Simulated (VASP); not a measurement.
The system is BaMg2H3.

```
CELL_PARAMETERS angstrom
3.59450 0.00000 0.00000
-1.79725 3.11293 0.00000
0.00000 0.00000 8.74310
ATOMIC_POSITIONS crystal
Ba 0.00000 0.00000 0.00000
Mg 0.33333 0.66667 0.37389
Mg 0.66667 0.33333 0.62611
H 0.33333 0.66667 0.75222
H 0.66667 0.33333 0.24778
H 0.00000 0.00000 0.50000
```

* Program: VASP 6.6.1
* Task: relaxation of cell and atoms
* Functional: PBE
* Potentials or basis: VASP PAW PBE potentials, release 64 (Ba_sv, Mg_sv, H)
* Cutoff: 600 eV
* k mesh: 6 × 6 × 2
* Occupations: gaussian, width 0.1 eV
* Spin: no spin polarisation

At the start: pressure -0.9 GPa; volume 16.31 Å³/atom.

Task: Where does the relaxation end?

Result: Over 8 steps the energy falls by 22.1 meV/atom and the volume is 15.89 Å³/atom (-2.6 %); space group P-3m1 (No. 164, to 0.1 Å) before and after.

Step by step:
```csv
step,energy change (eV),largest force (eV/Å),pressure (GPa),volume (Å³)
1,0.0000,0.5040,-0.85,97.83
2,-0.0377,0.4119,-0.56,96.60
3,-0.0997,0.1582,0.63,92.95
4,-0.1018,0.1605,1.00,92.04
5,-0.1154,0.1486,0.37,93.70
6,-0.1193,0.1399,-0.18,95.31
7,-0.1246,0.1101,-0.13,95.31
8,-0.1325,0.0220,0.06,95.32
```

Final structure:
```
CELL_PARAMETERS angstrom
3.65560 0.00000 0.00000
-1.82780 3.16585 0.00000
0.00000 0.00000 8.23611
ATOMIC_POSITIONS crystal
Ba 0.00000 0.00000 0.00000
Mg 0.33333 0.66667 0.35818
Mg 0.66667 0.33333 0.64182
H 0.33333 0.66667 0.76875
H 0.66667 0.33333 0.23125
H 0.00000 0.00000 0.50000
```

Caveat: the cutoff is under 1.25 times the usual one of these potentials, so pressure, stress and relaxed cells hold a basis-set (Pulay) error.

Follow-up:

There is a fault in the input of the VASP run above. ENCUT = 600 eV leaves little margin over the default cutoff (ENMAX) of the Mg_sv potential. An incomplete basis shows most in the stress, where it acts as a false pressure (Pulay stress), and so also in a relaxed cell. The usual choice for stresses is about 1.3 times the largest ENMAX.

The run was repeated with this line in the INCAR, all else as before:

```
ENCUT = 650
```

|  | first run | second run |
| --- | --- | --- |
| relaxed volume per atom (Å³) | 15.89 | 15.83 |
| relaxed length of the first cell vector (Å) | 3.656 | 3.647 |
| relaxed length of the third cell vector (Å) | 8.236 | 8.243 |

Here the values hardly move, which could only be known by checking.

Both runs used VASP 6.6.1, the later one in a build with local bug fixes that don't change this comparison. The second took 161 s on one core of an Intel Xeon 6975P-C, on a shared host.

The run was launched with:

```sh
cat potpaw_PBE.64/Ba_sv/POTCAR potpaw_PBE.64/Mg_sv/POTCAR potpaw_PBE.64/H/POTCAR > POTCAR
mpirun -np 1 vasp_std > vasp.out
```
